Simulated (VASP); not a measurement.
# Be3CdTe4 (P1) in VASP: relaxation of cell and atoms with PBE

Aim: the relaxation of cell and atoms of Be3CdTe4 with PBE.

Everything below comes from runs of VASP 6.6.1. Logs are shortened: lines on timing, memory, paths and dates and some standing lists are left out, and cuts for length are marked.

## 1. The crystal as given

The typed cell holds 8 atoms: a = 4.133 Å, b = 4.086 Å, c = 12.188 Å, α = 88.49°, β = 90.71°, γ = 90.72°.

The cell was built by a generator and needn't be a form met in nature.

## 2. Relaxation of cell and atoms, PBE

Contents of INCAR:

```
SYSTEM = Be3CdTe4
PREC = Normal
ENCUT = 520
EDIFF = 1E-5
ISMEAR = 0
SIGMA = 0.05
LREAL = Auto
LASPH = .TRUE.
NELM = 80
ALGO = Fast
ISIF = 3
LWAVE = .FALSE.
LCHARG = .FALSE.
GGA = PE
IBRION = 2
NSW = 110
EDIFFG = -0.03
ISYM = 0
```

Contents of KPOINTS:

```
Automatic mesh
0
G
  4 4 2
  0 0 0
```

Contents of POSCAR:

```
Be3CdTe4
1.0
    4.1327211600     -0.0256789600     -0.0255614200
   -0.0256789600      4.0854359400      0.0541898900
   -0.0747195700      0.1584045400     12.1869756600
Be Cd Te
3 1 4
Direct
    0.9727041500      0.9935823500      0.5147078100
    0.4859197000      0.5050344600      0.7294309300
    0.5006460400      0.5240801600      0.2773877300
    0.9820404100      0.0027614300      0.9896083700
    0.0143585500      0.4795148800      0.6154611300
    0.4919754300      0.9746153200      0.3791511800
    0.5336962800      0.0165705500      0.8370673000
    0.9956972200      0.4832842800      0.1505358200
```

Potentials or basis: VASP PAW PBE potentials, release 64 (Be, Cd, Te).

Run with:

```
cat potpaw_PBE.64/Be/POTCAR potpaw_PBE.64/Cd/POTCAR potpaw_PBE.64/Te/POTCAR > POTCAR
mpirun -np 1 vasp_std > vasp.out
```

OUTCAR:

```text
SYSTEM = Be3CdTe4
   PREC = Normal
   ENCUT = 520
   EDIFF = 1E-5
   ISMEAR = 0
   LREAL = Auto
   LASPH = .TRUE.
   NELM = 80
   ISIF = 3
   GGA = PE
   IBRION = 2
   NSW = 110
   EDIFFG = -0.03
   ISYM = 0

 ion  position               nearest neighbor table
   1  0.973  0.994  0.515-   5 2.37   5 2.41   6 2.57   6 2.73
   2  0.486  0.505  0.729-   7 2.37   5 2.38   7 2.50   5 2.61
   3  0.501  0.524  0.277-   6 2.25   6 2.54   8 2.59   8 2.59
   4  0.982  0.003  0.990-   7 2.61   8 2.81   8 2.85   7 2.96
   5  0.014  0.480  0.615-   1 2.37   2 2.38   1 2.41   2 2.61
   6  0.492  0.975  0.379-   3 2.25   3 2.54   1 2.57   1 2.73
   7  0.534  0.017  0.837-   2 2.37   2 2.50   4 2.61   4 2.96
   8  0.996  0.483  0.151-   3 2.59   3 2.59   4 2.81   4 2.85

IMPORTANT INFORMATION: All symmetrisations will be switched off!
NOSYMM: (Re-)initialisation of all symmetry stuff for point group C_1.

----------------------------------------------------------------------------------------

                                     Primitive cell

  volume of cell :     205.7134

  direct lattice vectors                    reciprocal lattice vectors
     4.132721160 -0.025678960 -0.025561420     0.241989708  0.001501603  0.001464146
    -0.025678960  4.085435940  0.054189890     0.001501603  0.244823445 -0.003172973
    -0.074719570  0.158404540 12.186975660     0.000500881 -0.001085468  0.082071992

  length of vectors
     4.132879986  4.085876010 12.188234111     0.241998796  0.244848610  0.082080698

  position of ions in fractional coordinates (direct lattice)
     0.972704150  0.993582350  0.514707810
     0.485919700  0.505034460  0.729430930
     0.500646040  0.524080160  0.277387730
     0.982040410  0.002761430  0.989608370
     0.014358550  0.479514880  0.615461130
     0.491975430  0.974615320  0.379151180
     0.533696280  0.016570550  0.837067300
     0.995697220  0.483284280  0.150535820

  ion indices of the primitive-cell ions
   primitive index   ion index
                 1           1
                 2           2
                 3           3
                 4           4
                 5           5
                 6           6
                 7           7
                 8           8

----------------------------------------------------------------------------------------

 KPOINTS: Automatic mesh

Automatic generation of k-mesh.
 Grid dimensions read from file:
 generate k-points for:    4    4    2

 Generating k-lattice:

  Cartesian coordinates                     Fractional coordinates (reciprocal lattice)
     0.060497427  0.000375401  0.000366036     0.250000000 -0.000000000 -0.000000000
     0.000375401  0.061205861 -0.000793243    -0.000000000  0.250000000  0.000000000
     0.000250441 -0.000542734  0.041035996     0.000000000  0.000000000  0.500000000

  Length of vectors
     0.060499699  0.061212153  0.041040349

  Shift w.r.t. Gamma in fractional coordinates (k-lattice)
     0.000000000  0.000000000  0.000000000

 Subroutine IBZKPT returns following result:
 ===========================================

 Found     20 irreducible k-points:

 Following reciprocal coordinates:
            Coordinates               Weight
  0.000000  0.000000  0.000000      1.000000
  0.250000 -0.000000  0.000000      2.000000
  0.500000 -0.000000  0.000000      1.000000
 -0.000000  0.250000 -0.000000      2.000000
  0.250000  0.250000 -0.000000      2.000000
  0.500000  0.250000  0.000000      2.000000
[... 12 lines left out ...]
  0.250000  0.500000  0.500000      2.000000
  0.500000  0.500000  0.500000      1.000000
   k-points           NKPTS =     20   k-points in BZ     NKDIM =     20   number of bands    NBANDS=     26
   number of dos      NEDOS =    301   number of ions     NIONS =      8
   total plane-waves  NPLWV =  40320
   dimension x,y,z NGX =    24 NGY =   24 NGZ =   70
   dimension x,y,z NGXF=    48 NGYF=   48 NGZF=  140
   ions per type =               3   1   4
   NGX,Y,Z   is equivalent  to a cutoff of   9.65,  9.77,  9.55 a.u.
   NGXF,Y,Z  is equivalent  to a cutoff of  19.31, 19.53, 19.10 a.u.
 SYSTEM =  Be3CdTe4
   PREC   = normal    normal or accurate (medium, high low for compatibility)
   ISTART =      0    job   : 0-new  1-cont  2-samecut
   ICHARG =      2    charge: 1-file 2-atom 10-const
   ISPIN  =      1    spin polarized calculation?
   LNONCOLLINEAR =      F non collinear calculations
   LSORBIT =      F    spin-orbit coupling
   LASPH  =      T    aspherical Exc in radial PAW
   ENCUT  =  520.0 eV  38.22 Ry    6.18 a.u.   7.68  7.60 22.66*2*pi/ulx,y,z
   NELM   =     80;   NELMIN=  2; NELMDL= -5     # of ELM steps
   EDIFF  = 0.1E-04   stopping-criterion for ELM
   LREAL  =      T    real-space projection
   EDIFFG = -.3E-01   stopping-criterion for IOM
   NSW    =    110    number of steps for IOM
   IBRION =      2    ionic relax: 0-MD 1-quasi-New 2-CG
   NFREE  =      1    steps in history (QN), initial steepest desc. (CG)
   ISIF   =      3    stress and relaxation
   ISYM   =      0    0-nonsym 1-usesym 2-fastsym
   POTIM  = 0.5000    time-step for ionic-motion
   TEBEG  =    0.0;   TEEND  =   0.0 temperature during run
   PSTRESS=    0.0 pullay stress
   NELECT =      42.0000    total number of electrons
   NUPDOWN=      -1.0000    fix difference up-down
   EMIN   =  10.00;   EMAX   =-10.00  energy-range for DOS
   EFERMI =   0.00;   METHOD = LEGACY
   ISMEAR =     0;   SIGMA  =   0.05  broadening in eV -4-tet -1-fermi 0-gaus
   EFERMI_NEDOS =   21; number of points for ismear=-14 and -15
   IALGO  =     68    algorithm
   IMIX   =      4    mixing-type and parameters
     AMIX     =   0.40;   BMIX     =  1.00
     AMIX_MAG =   1.60;   BMIX_MAG =  1.00
  volume/ion in A,a.u.               =      25.71       173.53
  Fermi-wavevector in a.u.,A,eV,Ry     =   0.963985  1.821668 12.643454  0.929268
  Thomas-Fermi vector in A             =   2.093578
   LORBIT       =      0    0 simple, 1 ext, 2 COOP (PROOUT), +10 PAW based schemes
   GGA     = PE    functional components
   LHFCALC =     F    Hartree Fock is set to
   AEXX    =    0.0000 exact exchange contribution
   IVDW    =     0    specifies the selected vdW correction
   LEPSILON=     F    determine dielectric tensor
   LRPA    =     F    only Hartree local field effects (RPA)
 conjugate gradient relaxation of ions
 non-spin polarized calculation
 RMM-DIIS sequential band-by-band and
 Gauss-broadening in eV      SIGMA  =   0.05
  energy-cutoff  :      520.00
  volume of cell :      205.71
 maximum number of plane-waves:      5558
   NGX = 15   NGY = 15   NGZ = 45

--------------------------------------- Ionic step        1  -------------------------------------------

 number of electron      41.9999985 magnetization

 Free energy of the ion-electron system (eV)
  ---------------------------------------------------
  ext. energy  EPLUGINS =         0.00000000
  ---------------------------------------------------
  free energy    TOTEN  =       -26.53611154 eV

  energy without entropy =      -26.53611154  energy(sigma->0) =      -26.53611154

------------------------ aborting loop because EDIFF is reached ----------------------------------------

  FORCE on cell =-STRESS in cart. coord.  units (eV):
  Direction    XX          YY          ZZ          XY          YZ          ZX
  --------------------------------------------------------------------------------------
  -------------------------------------------------------------------------------------
  Total        0.6698175      3.5077372      0.8147448      0.1724709     -0.1694798      2.2022166
  in kB        5.2168035     27.3196452      6.3455553      1.3432715     -1.3199759     17.1517341
  external PRESSURE =      12.9606680 kB  Pullay stress =       0.0000000 kB
[... 107 lines left out ...]
  FREE ENERGIE OF THE ION-ELECTRON SYSTEM (eV)
  ---------------------------------------------------
  free  energy   TOTEN  =       -27.0866749418 eV

  energy  without entropy=      -27.0866749418  energy(sigma->0) =      -27.08667494

[... ionic steps 4 to 16 ...]

--------------------------------------- Ionic step       17  -------------------------------------------

 number of electron      42.0000024 magnetization

------------------------ aborting loop because EDIFF is reached ----------------------------------------

  FORCE on cell =-STRESS in cart. coord.  units (eV):
  Direction    XX          YY          ZZ          XY          YZ          ZX
  --------------------------------------------------------------------------------------
  -------------------------------------------------------------------------------------
  Total        0.0388670      0.0192624      0.0901941     -0.0015917     -0.0356373     -0.0309761
  in kB        0.3017649      0.1495540      0.7002706     -0.0123584     -0.2766895     -0.2404993
  external PRESSURE =       0.3838632 kB  Pullay stress =       0.0000000 kB
[... 69 lines left out ...]
  energy  without entropy=      -27.2372411751  energy(sigma->0) =      -27.23724118

--------------------------------------- Ionic step       19  -------------------------------------------

 number of electron      42.0000026 magnetization

 Free energy of the ion-electron system (eV)
  ---------------------------------------------------
  ext. energy  EPLUGINS =         0.00000000
  ---------------------------------------------------
  free energy    TOTEN  =       -27.23754354 eV

  energy without entropy =      -27.23754354  energy(sigma->0) =      -27.23754354

 E-fermi :   4.3904     XC(G=0):  -8.8411

 val. band max:        4.1683718519   @ k =   0.0000   0.0000   0.0000
 cond. band min:       5.9792933542   @ k =   0.0000   0.0000   0.5000
 fundamental gap:      1.8109215023
 Fermi energy:         4.3904340632

 k-point     1 :       0.0000    0.0000    0.0000
  band No.  band energies     occupation
      1      -7.8632      2.00000
      2      -7.3697      2.00000
      3      -7.0105      2.00000
      4      -6.3481      2.00000
      5      -4.2881      2.00000
      6      -4.2870      2.00000
[... 604 lines left out ...]
  FREE ENERGIE OF THE ION-ELECTRON SYSTEM (eV)
  ---------------------------------------------------
  free  energy   TOTEN  =       -27.2375435374 eV

  energy  without entropy=      -27.2375435374  energy(sigma->0) =      -27.23754354

 reached required accuracy - stopping structural energy minimisation
```

It took 12 min on 1 thread of Intel Xeon Platinum 8375C at 2.90GHz (Ice Lake), shared host; peak memory 0.24 GiB.

What came out:

| Property | Result |
| --- | --- |
| Free energy | -27.2375 eV |
| Relaxed volume | 25.79 Å³/atom |
| Relaxed cell | a = 4.148 Å, b = 4.149 Å, c = 11.989 Å, α = 90.03°, β = 90.02°, γ = 90.07° |
| Space group after relaxing (to 0.05 Å) | P-4m2 (No. 115) |
| Energy gained by relaxing | 87.7 meV/atom |
| Ionic steps | 19 |
| Pressure after relaxing | 0.0 GPa |
| Largest force after relaxing | 0.018 eV/Å |
| Band gap on the k mesh | 1.81 eV, indirect (least direct gap 1.85 eV) |

Forces on the atoms (eV/Å):
```
Be   0.006  0.010  0.001
Be  -0.002 -0.013  0.004
Be   0.010  0.007  0.001
Cd   0.000 -0.005  0.007
Te   0.002 -0.008 -0.008
Te   0.006  0.001 -0.001
Te  -0.013 -0.006 -0.003
Te  -0.010  0.014  0.000
```

Step by step:
```tsv
step	energy change (eV)	largest force (eV/Å)	pressure (GPa)	volume (Å³)
1	0.0000	2.1562	1.30	205.71
2	-0.5264	0.7114	-1.15	211.91
3	-0.5506	0.5309	-1.60	213.86
4	-0.6449	0.3216	-0.01	206.27
5	-0.6478	0.2923	0.52	204.42
6	-0.6767	0.2123	0.31	205.30
7	-0.6850	0.2241	0.09	206.20
8	-0.6852	0.2045	0.11	206.09
9	-0.6932	0.0899	-0.09	207.03
10	-0.6938	0.1046	-0.22	207.46
11	-0.6974	0.0774	-0.02	206.43
12	-0.6981	0.0723	0.20	205.54
13	-0.7001	0.0470	0.05	206.32
14	-0.7001	0.0472	0.03	206.33
15	-0.7008	0.0373	-0.07	206.75
16	-0.7008	0.0412	-0.07	206.80
17	-0.7011	0.0421	0.04	206.36
18	-0.7011	0.0412	0.03	206.38
19	-0.7014	0.0179	0.02	206.33
```

Final structure:
```yaml
crystal:
  lattice:
    - [4.14773, -0.00340, -0.00125]
    - [-0.00150, 4.14927, -0.00222]
    - [-0.00034, -0.00031, 11.98914]
  atoms:
    - { symbol: Be, position: [0.99535, 0.99660, 0.49899] }
    - { symbol: Be, position: [0.49739, 0.49930, 0.72870] }
    - { symbol: Be, position: [0.49550, 0.49583, 0.26955] }
    - { symbol: Cd, position: [0.00036, 0.99767, 0.99945] }
    - { symbol: Te, position: [0.99707, 0.49758, 0.61344] }
    - { symbol: Te, position: [0.49549, 0.99631, 0.38453] }
    - { symbol: Te, position: [0.49949, 0.99902, 0.84074] }
    - { symbol: Te, position: [0.99640, 0.49713, 0.15794] }
```

Levels at points of the mesh, in eV from the valence-band top:
| k point | band 17 | band 18 | band 19 | band 20 | band 21 | band 22 | band 23 | band 24 | band 25 | band 26 |
| --- | --- | --- | --- | --- | --- | --- | --- | --- | --- | --- |
| (0.00, 0.00, 0.00) | -1.29 | -1.28 | -0.35 | -0.01 | 0.00 | 1.85 | 2.10 | 2.22 | 2.63 | 2.76 |
| (0.50, 0.00, 0.00) | -1.53 | -1.50 | -1.15 | -1.14 | -0.33 | 1.97 | 2.41 | 3.18 | 3.41 | 3.95 |
| (0.00, 0.50, 0.00) | -1.53 | -1.50 | -1.15 | -1.14 | -0.32 | 1.97 | 2.42 | 3.18 | 3.41 | 3.95 |
| (0.50, 0.50, 0.00) | -3.00 | -2.63 | -2.42 | -2.41 | -2.29 | 1.82 | 2.03 | 2.04 | 2.94 | 4.90 |
| (0.00, 0.00, 0.50) | -1.38 | -0.96 | -0.96 | -0.25 | -0.24 | 1.81 | 2.14 | 2.72 | 2.86 | 2.95 |
| (0.50, 0.00, 0.50) | -1.76 | -1.55 | -1.53 | -1.50 | -0.34 | 2.56 | 2.95 | 2.97 | 3.10 | 3.75 |
| (0.00, 0.50, 0.50) | -1.76 | -1.55 | -1.53 | -1.50 | -0.32 | 2.56 | 2.95 | 2.98 | 3.10 | 3.74 |
| (0.50, 0.50, 0.50) | -2.90 | -2.74 | -2.72 | -2.55 | -2.55 | 2.34 | 2.85 | 2.86 | 2.98 | 2.99 |

Caveat: spin-orbit coupling is left out, which moves the levels of the heavy elements. A hybrid or GW would open this gap; PBE tends to underestimate it.

A second look at the settings:

There is a warning in the output of the VASP run above:

```
You have a (more or less) 'small supercell' and for smaller cells
it is recommended to use the reciprocal-space projection scheme!
The real-space optimization is not efficient for small cells and it
is also less accurate ...
Therefore, set LREAL=.FALSE. in the INCAR file.
```

LREAL = Auto evaluates the projectors on a real-space grid. That approximation is meant to save time in large cells, and LREAL = .FALSE. avoids its error.

So the calculation was run again with this line in the INCAR, all else as before:

```
LREAL = .FALSE.
```

The warning no longer appears.

|  | first run | second run |
| --- | --- | --- |
| energy per atom, σ → 0 (eV) | -3.4047 | -3.4042 |
| relaxed volume per atom (Å³) | 25.79 | 25.85 |
| relaxed length of the first cell vector (Å) | 4.148 | 4.149 |
| relaxed length of the second cell vector (Å) | 4.149 | 4.150 |
| relaxed length of the third cell vector (Å) | 11.989 | 12.009 |
| gap on the k mesh (eV) | 1.81 | 1.82 |

Here the values hardly move, which could only be known by checking.

Both runs used VASP 6.6.1, the later one in a build with local bug fixes. The second took 292 s on one core of an Intel Xeon 6975P-C, on a shared host.
